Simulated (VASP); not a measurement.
# Si3Bi (Fm-3m) in VASP: further runs

The runs below take Si3Bi through relaxation of cell and atoms, single point, with PBE.

Program: VASP 6.6.1. These are calculated values, not measurements. Logs are shortened: lines on timing, memory, paths and dates and some standing lists are left out, and cuts for length are marked.

### Step 1. The cell of the first run

It takes space group Fm-3m (No. 225, cubic). Conventional cell: a = 6.946 Å, b = 6.946 Å, c = 6.946 Å, α = 90.00°, β = 90.00°, γ = 90.00°. Within 4.0 Å of Si (site symmetry -43m) lie 10 Si at 3.01 to 3.47 Å and 4 Bi at 3.01 Å. Si (site symmetry m-3m) has 8 Si at 3.01 Å and 6 Bi at 3.47 Å within 4.0 Å. Bi (site symmetry m-3m) has 14 Si at 3.01 to 3.47 Å within 4.0 Å.

The cell was generated, and may not be a known phase.

### Step 2. Relaxation of cell and atoms, PBE

Input file INCAR:

```
PREC     = Accurate       # precision mode
ENCUT    = 600            # plane-wave cutoff, eV
EDIFF    = 1E-6           # SCF threshold, eV
ISMEAR   = 0              # smearing method
SIGMA    = 0.1            # smearing width, eV
LREAL    = F              # projectors in reciprocal space
LASPH    = T              # aspherical terms in the spheres
NELM     = 80             # most SCF steps
ALGO     = Normal         # electronic algorithm
ISIF     = 3              # what is computed and relaxed
LWAVE    = F              # write WAVECAR
LCHARG   = F              # write CHGCAR
GGA      = PE             # functional
IBRION   = 2              # ionic algorithm
NSW      = 90             # ionic steps
EDIFFG   = -0.04          # ionic threshold
```

Input file KPOINTS:

```
Automatic mesh
0
Gamma
  4 4 4
```

Input file POSCAR:

```
Si3Bi
1.0
    0.0000000000      3.4727639700      3.4727639700
    3.4727639700      0.0000000000      3.4727639700
    3.4727639700      3.4727639700      0.0000000000
Si Bi
3 1
Direct
    0.2500000000      0.2500000000      0.2500000000
    0.7500000000      0.7500000000      0.7500000000
    0.5000000000      0.5000000000      0.5000000000
    0.0000000000      0.0000000000      0.0000000000
```

Potentials or basis: VASP PAW PBE potentials, release 64 (Si, Bi_d).

Run with:

```sh
$ cat potpaw_PBE.64/Si/POTCAR potpaw_PBE.64/Bi_d/POTCAR > POTCAR
$ mpirun -np 1 vasp_std > vasp.out
```

OUTCAR:

```text
PREC = Accurate
   ENCUT = 600
   EDIFF = 1E-6
   ISMEAR = 0
   LREAL = F
   LASPH = T
   NELM = 80
   ISIF = 3
   GGA = PE
   IBRION = 2
   NSW = 90
   EDIFFG = -0.04

 ion  position               nearest neighbor table
   1  0.250  0.250  0.250-   3 3.01   4 3.01   4 3.01   4 3.01   4 3.01   3 3.01   3 3.01   3 3.01

   2  0.750  0.750  0.750-   3 3.01   4 3.01   3 3.01   3 3.01   3 3.01   4 3.01   4 3.01   4 3.01

   3  0.500  0.500  0.500-   1 3.01   2 3.01   1 3.01   1 3.01   1 3.01   2 3.01   2 3.01   2 3.01
                             4 3.47   4 3.47   4 3.47   4 3.47   4 3.47   4 3.47
   4  0.000  0.000  0.000-   1 3.01   2 3.01   2 3.01   2 3.01   2 3.01   1 3.01   1 3.01   1 3.01
                             3 3.47   3 3.47   3 3.47   3 3.47   3 3.47   3 3.47

  LATTYP: Found a face centered cubic cell.
 ALAT       =     6.9455279400

  Lattice vectors:

 A1 = (   0.0000000000,   3.4727639700,   3.4727639700)
 A2 = (   3.4727639700,   0.0000000000,   3.4727639700)
 A3 = (   3.4727639700,   3.4727639700,   0.0000000000)

Analysis of symmetry for initial positions (statically):
=====================================================================
 Subroutine PRICEL returns:
 Original cell was already a primitive cell.

 Routine SETGRP: Setting up the symmetry group for a
 face centered cubic supercell.

 Subroutine GETGRP returns: Found 48 space group operations
 (whereof 48 operations were pure point group operations)
 out of a pool of 48 trial point group operations.

The static configuration has the point symmetry O_h .

Analysis of symmetry for dynamics (positions and initial velocities):
=====================================================================
 Subroutine PRICEL returns:
 Original cell was already a primitive cell.

 Routine SETGRP: Setting up the symmetry group for a
 face centered cubic supercell.

 Subroutine GETGRP returns: Found 48 space group operations
 (whereof 48 operations were pure point group operations)
 out of a pool of 48 trial point group operations.

The dynamic configuration has the point symmetry O_h .

 Subroutine INISYM returns: Found 48 space group operations
 (whereof 48 operations are pure point group operations),
 and found     1 'primitive' translations

----------------------------------------------------------------------------------------

                                     Primitive cell

  volume of cell :      83.7637

  direct lattice vectors                    reciprocal lattice vectors
[... 65 lines left out ...]
   PREC   = accura    normal or accurate (medium, high low for compatibility)
   ISTART =      0    job   : 0-new  1-cont  2-samecut
   ICHARG =      2    charge: 1-file 2-atom 10-const
   ISPIN  =      1    spin polarized calculation?
   LNONCOLLINEAR =      F non collinear calculations
   LSORBIT =      F    spin-orbit coupling
   LASPH  =      T    aspherical Exc in radial PAW
   ENCUT  =  600.0 eV  44.10 Ry    6.64 a.u.   9.81  9.81  9.81*2*pi/ulx,y,z
   NELM   =     80;   NELMIN=  2; NELMDL= -5     # of ELM steps
   EDIFF  = 0.1E-05   stopping-criterion for ELM
   LREAL  =      F    real-space projection
   EDIFFG = -.4E-01   stopping-criterion for IOM
   NSW    =     90    number of steps for IOM
   IBRION =      2    ionic relax: 0-MD 1-quasi-New 2-CG
   NFREE  =      1    steps in history (QN), initial steepest desc. (CG)
   ISIF   =      3    stress and relaxation
   ISYM   =      2    0-nonsym 1-usesym 2-fastsym
   POTIM  = 0.5000    time-step for ionic-motion
   TEBEG  =    0.0;   TEEND  =   0.0 temperature during run
   PSTRESS=    0.0 pullay stress
   NELECT =      27.0000    total number of electrons
   NUPDOWN=      -1.0000    fix difference up-down
   EMIN   =  10.00;   EMAX   =-10.00  energy-range for DOS
   EFERMI =   0.00;   METHOD = LEGACY
   ISMEAR =     0;   SIGMA  =   0.10  broadening in eV -4-tet -1-fermi 0-gaus
   EFERMI_NEDOS =   21; number of points for ismear=-14 and -15
   IALGO  =     38    algorithm
   IMIX   =      4    mixing-type and parameters
     AMIX     =   0.40;   BMIX     =  1.00
     AMIX_MAG =   1.60;   BMIX_MAG =  1.00
  volume/ion in A,a.u.               =      20.94       141.32
  Fermi-wavevector in a.u.,A,eV,Ry     =   1.122477  2.121174 17.142726  1.259955
  Thomas-Fermi vector in A             =   2.259137
   LORBIT       =      0    0 simple, 1 ext, 2 COOP (PROOUT), +10 PAW based schemes
   GGA     = PE    functional components
   LHFCALC =     F    Hartree Fock is set to
   AEXX    =    0.0000 exact exchange contribution
   IVDW    =     0    specifies the selected vdW correction
   LEPSILON=     F    determine dielectric tensor
   LRPA    =     F    only Hartree local field effects (RPA)
 conjugate gradient relaxation of ions
 non-spin polarized calculation
 Gauss-broadening in eV      SIGMA  =   0.10
  energy-cutoff  :      600.00
  volume of cell :       83.76
 maximum number of plane-waves:      2826
   NGX = 19   NGY = 19   NGZ = 19

--------------------------------------- Ionic step        1  -------------------------------------------

 number of electron      26.9999999 magnetization

 Free energy of the ion-electron system (eV)
  ---------------------------------------------------
  ext. energy  EPLUGINS =         0.00000000
  ---------------------------------------------------
  free energy    TOTEN  =       -17.19791165 eV

  energy without entropy =      -17.17734900  energy(sigma->0) =      -17.18763033

------------------------ aborting loop because EDIFF is reached ----------------------------------------

  FORCE on cell =-STRESS in cart. coord.  units (eV):
  Direction    XX          YY          ZZ          XY          YZ          ZX
  --------------------------------------------------------------------------------------
  -------------------------------------------------------------------------------------
  Total       -2.5844875     -2.5844875     -2.5844875     -0.0000000     -0.0000000     -0.0000000
  in kB      -49.4343940    -49.4343940    -49.4343940     -0.0000000     -0.0000000     -0.0000000
  external PRESSURE =     -49.4343940 kB  Pullay stress =       0.0000000 kB
[... 63 lines left out ...]
--------------------------------------- Ionic step        3  -------------------------------------------

 number of electron      27.0000001 magnetization

 Free energy of the ion-electron system (eV)
  ---------------------------------------------------
  ext. energy  EPLUGINS =         0.00000000
  ---------------------------------------------------
  free energy    TOTEN  =       -17.30811174 eV

  energy without entropy =      -17.28877568  energy(sigma->0) =      -17.29844371

 E-fermi :   8.7284     XC(G=0): -10.7926

 val. band max:        8.6903709595   @ k =   0.2500   0.2500   0.0000
 cond. band min:       8.7366818095   @ k =   0.2500   0.2500   0.0000
 fundamental gap:      0.0463108500
 Fermi energy:         8.7284021619

 k-point     1 :       0.0000    0.0000    0.0000
  band No.  band energies     occupation
      1     -14.1983      2.00000
      2     -14.1983      2.00000
      3     -14.1983      2.00000
      4     -14.1650      2.00000
      5     -14.1650      2.00000
      6      -5.0663      2.00000
[... 180 lines left out ...]
  FREE ENERGIE OF THE ION-ELECTRON SYSTEM (eV)
  ---------------------------------------------------
  free  energy   TOTEN  =       -17.3081117356 eV

  energy  without entropy=      -17.2887756802  energy(sigma->0) =      -17.29844371

 reached required accuracy - stopping structural energy minimisation
```

CONTCAR:

```text
Si3Bi
   1.00000000000000
    -0.0000000000000000    3.3737607787977768    3.3737607787977768
     3.3737607787977768   -0.0000000000000000    3.3737607787977768
     3.3737607787977768    3.3737607787977768   -0.0000000000000000
  Si              Bi
     3     1
Direct
     0.2500000000000000    0.2500000000000000    0.2500000000000000
     0.7500000000000000    0.7500000000000000    0.7500000000000000
     0.5000000000000000    0.5000000000000000    0.5000000000000000
     0.0000000000000000    0.0000000000000000    0.0000000000000000

  0.00000000E+00  0.00000000E+00  0.00000000E+00
  0.00000000E+00  0.00000000E+00  0.00000000E+00
  0.00000000E+00  0.00000000E+00  0.00000000E+00
  0.00000000E+00  0.00000000E+00  0.00000000E+00
```

Run time: 79 s. Hardware: 1 thread of Intel Xeon 8259CL, shared host; peak memory 0.25 GiB.

Results:

- Free energy: -17.3081 eV
- Relaxed volume: 19.20 Å³/atom
- Relaxed cell: a = 4.771 Å, b = 4.771 Å, c = 4.771 Å, α = 60.00°, β = 60.00°, γ = 60.00°
- Space group after relaxing (to 0.1 Å): Fm-3m (No. 225)
- Energy gained by relaxing: 27.6 meV/atom
- Ionic steps: 3
- Pressure after relaxing: 0.0 GPa

The path:
```tsv
step	energy change (eV)	largest force (eV/Å)	pressure (GPa)	volume (Å³)
1	0.0000	0.0000	-4.94	83.76
2	-0.1093	0.0000	0.51	76.17
3	-0.1102	0.0000	-0.03	76.80
```

Final structure:
```
Si Bi
1.0
     0.00000    3.37376    3.37376
     3.37376    0.00000    3.37376
     3.37376    3.37376    0.00000
Si Bi
3 1
Direct
  0.25000 0.25000 0.25000
  0.75000 0.75000 0.75000
  0.50000 0.50000 0.50000
  0.00000 0.00000 0.00000
```

Caveat: the k points lie up to 0.40 Å⁻¹ apart in the final cell; the highest band isn't always empty, so the run may have too few bands; spin-orbit coupling is left out, which moves the levels of the heavy elements.

### Step 3. Single point, PBE

This run uses another cell than the first one, of 19.89 Å³/atom.

Input file INCAR:

```
SYSTEM = Si3Bi
PREC = Accurate ; ENCUT = 520
EDIFF = 1E-6 ; ISMEAR = 0
SIGMA = 0.1 ; LREAL = .False.
LASPH = .True. ; NELM = 80
ALGO = Normal ; ISIF = 2
LWAVE = .False. ; LCHARG = .False.
GGA = PE ; NBANDS = 22
```

Input file KPOINTS:

```
regular mesh
0
Gamma
  12 12 12
  0 0 0
```

Input file POSCAR:

```
Si3Bi
1.0
    0.0000000000      3.4134076345      3.4134076345
    3.4134076345      0.0000000000      3.4134076345
    3.4134076345      3.4134076345      0.0000000000
Si Bi
3 1
Direct
    0.2500000000      0.2500000000      0.2500000000
    0.7500000000      0.7500000000      0.7500000000
    0.5000000000      0.5000000000      0.5000000000
    0.0000000000      0.0000000000      0.0000000000
```

Potentials or basis: VASP PAW PBE potentials, release 64 (Si, Bi_d).

Run with:

```sh
$ cat potpaw_PBE.64/Si/POTCAR potpaw_PBE.64/Bi_d/POTCAR > POTCAR
$ mpirun -np 1 vasp_std > vasp.out
```

Wall time 2.5 min (1 thread of Intel Xeon 8259CL, shared host); peak memory 0.27 GiB.

It converged, with:

```yaml
Free_energy: -17.2279 eV
Pressure: 0.0 GPa
Band_gap_on_the_k_mesh: zero (an odd number of electrons rules out a gap without spin polarisation)
```

Levels at points of the mesh, in eV from the Fermi level:
```csv
k point,band 12,band 13,band 14,band 15,band 16,band 17
"(0.00, 0.00, 0.00)",-2.23,-2.05,-2.05,-2.05,-0.91,-0.91
"(0.50, 0.00, 0.00)",-2.86,-2.86,0.78,0.86,2.76,2.76
"(0.50, 0.50, 0.00)",2.08,2.11,2.11,2.18,2.18,2.42
```

Caveat: spin-orbit coupling is left out, which moves the levels of the heavy elements.

(Part 1 of 2 ends here.)

Checking the settings:

The output of one of the VASP runs behind these results (Si3Bi, PBE, 4×4×4 mesh) holds a warning:

```
Your highest band is occupied at some k-points! Unless you are
performing a calculation for an insulator or semiconductor, without
unoccupied bands, you have included TOO FEW BANDS!! Please increase
the parameter NBANDS in file INCAR to ensure that the highest band
is unoccupied at all k-points. It is always recommended to include
a few unoccupied bands to accelerate the convergence of
molecular-dynamics runs (even for insulators or semiconductors),
since the presence of unoccupied bands improves wavefunction
prediction and helps to suppress 'band-crossings'.
```

With 17 bands the highest one wasn't always empty. A run without an empty band can't tell whether further states should be occupied, and if they should, its results are off.

So the calculation was run again with this line in the INCAR, and nothing else changed:

```
NBANDS = 24
```

The warning no longer appears.

|  | first run | second run |
| --- | --- | --- |
| energy per atom, σ → 0 (eV) | -4.3246 | -4.3311 |
| relaxed volume per atom (Å³) | 19.20 | 19.18 |
| relaxed length of the first cell vector (Å) | 4.771 | 4.770 |

With the change the energy per atom falls by 0.0065 eV. As far as this setting goes, the second run's values are the better ones. The other settings and the input cell are as before, and weren't tested.

Both runs used VASP 6.6.1, the later one in a build with local bug fixes that don't change this comparison. The second took 40 s on one core of an Intel Xeon 6975P-C, on a shared host.
